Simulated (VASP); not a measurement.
**Cd: relaxation of cell and atoms with LDA**

The system is Cd.

```
Cd
1.0
     4.42000    0.00000    0.00000
     0.00000    4.42000    0.00000
     0.00000    0.00000    4.42000
Cd
4
Direct
  0.00000 0.00000 0.00000
  0.00000 0.50000 0.50000
  0.50000 0.00000 0.50000
  0.50000 0.50000 0.00000
```

This isn't the form of Cd at room conditions, which is hcp.

```yaml
Program: VASP 6.6.1
Task: relaxation of cell and atoms
Functional: LDA
Potentials_or_basis: VASP PAW LDA potentials, release 64 (Cd)
Cutoff: 500 eV
k_mesh: 4 × 4 × 4
Occupations: fermi-dirac, width 0.05 eV
Spin: no spin polarisation
Dipole_correction: no
Further_INCAR_settings: ALGO = Normal; EDIFF = 1e-07; IBRION = 2; EDIFFG = -0.01; NSW = 60; ISIF = 3
```

```json
{
 "Relaxed volume": "20.29 Å³/atom",
 "Relaxed cell": "a = 4.329 Å, b = 4.329 Å, c = 4.329 Å, α = 90.00°, β = 90.00°, γ = 90.00°",
 "Space group after relaxing (to 0.1 Å)": "Fm-3m (No. 225)",
 "Energy gained by relaxing": "16.7 meV/atom",
 "Ionic steps": "3",
 "Pressure after relaxing": "0.0 GPa"
}
```

The path:
```
step  energy change (eV)  largest force (eV/Å)  pressure (GPa)  volume (Å³)
   1              0.0000                0.0000           -3.86        86.35
   2             -0.0630                0.0000            1.08        80.01
   3             -0.0669                0.0000            0.01        81.15
```

Final structure:
```xyz
4
Lattice="4.3293 0.0000 0.0000 0.0000 4.3293 0.0000 0.0000 0.0000 4.3293" Properties=species:S:1:pos:R:3 pbc="T T T"
Cd    0.0000    0.0000    0.0000
Cd    0.0000    2.1647    2.1647
Cd    2.1647    0.0000    2.1647
Cd    2.1647    2.1647    0.0000
```

Levels at points of the mesh, in eV from the Fermi level:
| k point | band 22 | band 23 | band 24 | band 25 | band 26 | band 27 |
| --- | --- | --- | --- | --- | --- | --- |
| (0.00, 0.00, 0.00) | -0.83 | -0.83 | -0.83 | 1.83 | 1.83 | 1.83 |
| (0.50, 0.00, 0.00) | -6.69 | 2.31 | 2.31 | 2.31 | 2.31 | 2.46 |
| (0.50, 0.50, 0.00) | -4.07 | -4.07 | -4.07 | 5.00 | 5.00 | 5.00 |
| (0.50, 0.50, 0.50) | -2.43 | -2.43 | -2.43 | -1.04 | -1.04 | -1.04 |

Run time: 47 s on 1 thread of Intel Xeon 8259CL, on a shared host, peak memory 0.16 GiB.

Caveat: the highest band isn't always empty, so the run may have too few bands.

Follow-up:

The output of the VASP run above holds a warning:

```
Your highest band is occupied at some k-points! Unless you are
performing a calculation for an insulator or semiconductor, without
unoccupied bands, you have included TOO FEW BANDS!! Please increase
the parameter NBANDS in file INCAR to ensure that the highest band
is unoccupied at all k-points. It is always recommended to include
a few unoccupied bands to accelerate the convergence of
molecular-dynamics runs (even for insulators or semiconductors),
since the presence of unoccupied bands improves wavefunction
prediction and helps to suppress 'band-crossings'.
```

With 28 bands the highest one wasn't always empty. A run without an empty band can't tell whether further states should be occupied, and if they should, its results are off.

So the calculation was run again with this line in the INCAR, all else as before:

```
NBANDS = 40
```

The warning no longer appears.

|  | first run | second run |
| --- | --- | --- |
| relaxed volume per atom (Å³) | 20.29 | 20.29 |
| relaxed length of the first cell vector (Å) | 4.329 | 4.329 |

Here the values hardly move, which could only be known by checking.

Both runs used VASP 6.6.1, the later one in a build with local bug fixes. The second took 19 s on one core of an Intel Xeon 6975P-C, on a shared host.

Launch command:

```sh
cat potpaw_LDA.64/Cd/POTCAR > POTCAR
mpirun -np 1 vasp_std > vasp.out
```
